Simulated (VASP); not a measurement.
# MgSi2N2 (P6/mmm) in VASP: notebook

Runs on MgSi2N2. Level: PBE. Tasks: single point, relaxation of cell and atoms.

Everything below comes from runs of VASP 6.6.1. Logs are shortened: lines on timing, memory, paths and dates and some standing lists are left out, and cuts for length are marked.

### Step 1. The cell of the first run

Symmetry: P6/mmm, No. 191, hexagonal system. Conventional cell: a = 4.604 Å, b = 4.604 Å, c = 3.426 Å, α = 90.00°, β = 90.00°, γ = 120.00°. Mg (site symmetry 6/mmm) has 6 N at 2.66 Å and 12 Si at 3.16 Å and 2 Mg at 3.43 Å within 3.5 Å. Si (site symmetry -6m2) has 2 N at 1.71 Å within 2.3 Å. Within 2.3 Å of N (site symmetry -6m2) lie 2 Si at 1.71 Å.

### Step 2. Single point, PBE

File INCAR:

```
  ALGO = Normal
  EDIFF = 1E-6
  ENCUT = 520
  GGA = PE
  ISIF = 2
  ISMEAR = 0
  LASPH = True
  LCHARG = True
  LELF = True
  LREAL = False
  LVHAR = True
  LWAVE = False
  NBANDS = 18
  NELM = 100
  PREC = Accurate
  SIGMA = 0.1
```

File KPOINTS:

```
k-points
0
Gamma
  12 12 12
```

File POSCAR:

```
MgSi2N2
1.0
    4.6038824090      0.0000000000      0.0000000000
   -2.3019412045      3.9870791223      0.0000000000
    0.0000000000      0.0000000000      3.4262231598
Mg Si N
1 2 2
Direct
    0.0000000000      0.0000000000      0.0000000000
    0.3333333333      0.6666666667      0.5000000000
    0.6666666667      0.3333333333      0.5000000000
    0.3333333333      0.6666666667      0.0000000000
    0.6666666667      0.3333333333      0.0000000000
```

Potentials or basis: VASP PAW PBE potentials, release 64 (Mg, Si, N).

On the command line:

```
$ cat potpaw_PBE.64/Mg/POTCAR potpaw_PBE.64/Si/POTCAR potpaw_PBE.64/N/POTCAR > POTCAR
$ mpirun -np 1 vasp_std > vasp.out
```

OUTCAR:

```text
EDIFF = 1E-6
   ENCUT = 520
   GGA = PE
   ISIF = 2
   ISMEAR = 0
   LASPH = True
   LREAL = False
   NELM = 100
   PREC = Accurate

 ion  position               nearest neighbor table
   1  0.000  0.000  0.000-   4 2.66   5 2.66   5 2.66   4 2.66   5 2.66   4 2.66   2 3.16   3 3.16
                             2 3.16   3 3.16   3 3.16   2 3.16   3 3.16   2 3.16   3 3.16   2 3.16
   2  0.333  0.667  0.500-   4 1.71   4 1.71   3 2.66   3 2.66   3 2.66   1 3.16   1 3.16   1 3.16
                             1 3.16   1 3.16   1 3.16
   3  0.667  0.333  0.500-   5 1.71   5 1.71   2 2.66   2 2.66   2 2.66   1 3.16   1 3.16   1 3.16
                             1 3.16   1 3.16   1 3.16
   4  0.333  0.667  0.000-   2 1.71   2 1.71   1 2.66   1 2.66   1 2.66
   5  0.667  0.333  0.000-   3 1.71   3 1.71   1 2.66   1 2.66   1 2.66

  LATTYP: Found a hexagonal cell.
 ALAT       =     4.6038824090
 C/A-ratio  =     0.7442030129

  Lattice vectors:

 A1 = (   4.6038824090,   0.0000000000,   0.0000000000)
 A2 = (  -2.3019412045,   3.9870791223,   0.0000000000)
 A3 = (   0.0000000000,   0.0000000000,   3.4262231598)

Analysis of symmetry for initial positions (statically):
=====================================================================
 Subroutine PRICEL returns:
 Original cell was already a primitive cell.

 Routine SETGRP: Setting up the symmetry group for a
 hexagonal supercell.

 Subroutine GETGRP returns: Found 24 space group operations
 (whereof 24 operations were pure point group operations)
 out of a pool of 24 trial point group operations.

The static configuration has the point symmetry D_6h.

Analysis of symmetry for dynamics (positions and initial velocities):
=====================================================================
 Subroutine PRICEL returns:
 Original cell was already a primitive cell.

 Routine SETGRP: Setting up the symmetry group for a
 hexagonal supercell.

 Subroutine GETGRP returns: Found 24 space group operations
 (whereof 24 operations were pure point group operations)
 out of a pool of 24 trial point group operations.

The dynamic configuration has the point symmetry D_6h.

 Subroutine INISYM returns: Found 24 space group operations
 (whereof 24 operations are pure point group operations),
 and found     1 'primitive' translations

----------------------------------------------------------------------------------------

                                     Primitive cell
[... 100 lines left out ...]
   NSW    =      0    number of steps for IOM
   IBRION =     -1    ionic relax: 0-MD 1-quasi-New 2-CG
   NFREE  =      0    steps in history (QN), initial steepest desc. (CG)
   ISIF   =      2    stress and relaxation
   ISYM   =      2    0-nonsym 1-usesym 2-fastsym
   POTIM  = 0.5000    time-step for ionic-motion
   TEBEG  =    0.0;   TEEND  =   0.0 temperature during run
   PSTRESS=    0.0 pullay stress
   NELECT =      20.0000    total number of electrons
   NUPDOWN=      -1.0000    fix difference up-down
   EMIN   =  10.00;   EMAX   =-10.00  energy-range for DOS
   EFERMI =   0.00;   METHOD = LEGACY
   ISMEAR =     0;   SIGMA  =   0.10  broadening in eV -4-tet -1-fermi 0-gaus
   EFERMI_NEDOS =   21; number of points for ismear=-14 and -15
   IALGO  =     38    algorithm
   IMIX   =      4    mixing-type and parameters
     AMIX     =   0.40;   BMIX     =  1.00
     AMIX_MAG =   1.60;   BMIX_MAG =  1.00
  volume/ion in A,a.u.               =      12.58        84.88
  Fermi-wavevector in a.u.,A,eV,Ry     =   1.117429  2.111635 16.988880  1.248647
  Thomas-Fermi vector in A             =   2.254052
   LORBIT       =      0    0 simple, 1 ext, 2 COOP (PROOUT), +10 PAW based schemes
   GGA     = PE    functional components
   LHFCALC =     F    Hartree Fock is set to
   AEXX    =    0.0000 exact exchange contribution
   IVDW    =     0    specifies the selected vdW correction
   LEPSILON=     F    determine dielectric tensor
   LRPA    =     F    only Hartree local field effects (RPA)
 non-spin polarized calculation
 Gauss-broadening in eV      SIGMA  =   0.10
  energy-cutoff  :      520.00
  volume of cell :       62.89
 maximum number of plane-waves:      1735
 NGX is ok and might be reduce to    36
   NGX = 17   NGY = 17   NGZ = 13

 number of electron      19.9999998 magnetization

 Free energy of the ion-electron system (eV)
  ---------------------------------------------------
  ext. energy  EPLUGINS =         0.00000000
  ---------------------------------------------------
  free energy    TOTEN  =       -27.39766860 eV

  energy without entropy =      -27.38413145  energy(sigma->0) =      -27.39090003

 E-fermi :   6.3965     XC(G=0): -10.5658

 val. band max:        6.3941912569   @ k =   0.4167   0.0833   0.2500
 cond. band min:       6.4185202458   @ k =   0.3333  -0.0000   0.3333
 fundamental gap:      0.0243289889
 Fermi energy:         6.3964815281

 k-point     1 :       0.0000    0.0000    0.0000
  band No.  band energies     occupation
      1     -10.4261      2.00000
      2      -8.0140      2.00000
      3      -0.3936      2.00000
      4       0.8687      2.00000
      5       0.8687      2.00000
      6       1.0868      2.00000
[... 481 lines left out ...]
      5       0.2813      2.00000
      6       0.6620      2.00000
[... 10 lines left out ...]
     17      14.9028      0.00000
     18      15.5930      0.00000

 [... further k-points ...]

------------------------ aborting loop because EDIFF is reached ----------------------------------------

  FORCE on cell =-STRESS in cart. coord.  units (eV):
  Direction    XX          YY          ZZ          XY          YZ          ZX
  --------------------------------------------------------------------------------------
  -------------------------------------------------------------------------------------
  Total       -0.1092712     -0.1092712     -0.0697741      0.0000000      0.0000000      0.0000000
  in kB       -2.7836938     -2.7836938     -1.7775031      0.0000000      0.0000000      0.0000000
  external PRESSURE =      -2.4482969 kB  Pullay stress =       0.0000000 kB

 VOLUME and BASIS-vectors are now :
 -----------------------------------------------------------------------------
  energy-cutoff  :      520.00
  volume of cell :       62.89
      direct lattice vectors                 reciprocal lattice vectors
     4.603882409  0.000000000  0.000000000     0.217207980  0.125405086  0.000000000
    -2.301941204  3.987079122  0.000000000     0.000000000  0.250810172  0.000000000
     0.000000000  0.000000000  3.426223160     0.000000000  0.000000000  0.291866570

 POSITION                                       TOTAL-FORCE (eV/Angst)
 -----------------------------------------------------------------------------------
      0.00000      0.00000      0.00000        -0.000000     -0.000000      0.000000
     -0.00000      2.65805      1.71311        -0.000000     -0.000000      0.000000
      2.30194      1.32903      1.71311        -0.000000     -0.000000      0.000000
     -0.00000      2.65805      0.00000         0.000000     -0.000000     -0.000000
      2.30194      1.32903      0.00000        -0.000000      0.000000      0.000000
 -----------------------------------------------------------------------------------
    total drift:                               -0.000000      0.000000      0.000000

  FREE ENERGIE OF THE ION-ELECTRON SYSTEM (eV)
  ---------------------------------------------------
  free  energy   TOTEN  =       -27.3976686041 eV

  energy  without entropy=      -27.3841314515  energy(sigma->0) =      -27.39090003
```

It took 96 s on 1 thread of Intel Xeon Platinum 8488C (Sapphire Rapids), shared host; peak memory 0.29 GiB.

What came out:

```
Free energy            : -27.3977 eV
Pressure               : -0.2 GPa
Band gap on the k mesh : zero (band 10 reaches 8.28 eV, above the bottom of band 11 at 5.68 eV)
```

Stress tensor (GPa, compression positive):
```
-0.28  0.00  0.00
 0.00 -0.28  0.00
 0.00  0.00 -0.18
```

[end of part 1 of 2]

The «fundamental gap» in VASP's log is the distance between the sampled levels on either side of the Fermi energy, which even a metal has on a finite mesh.
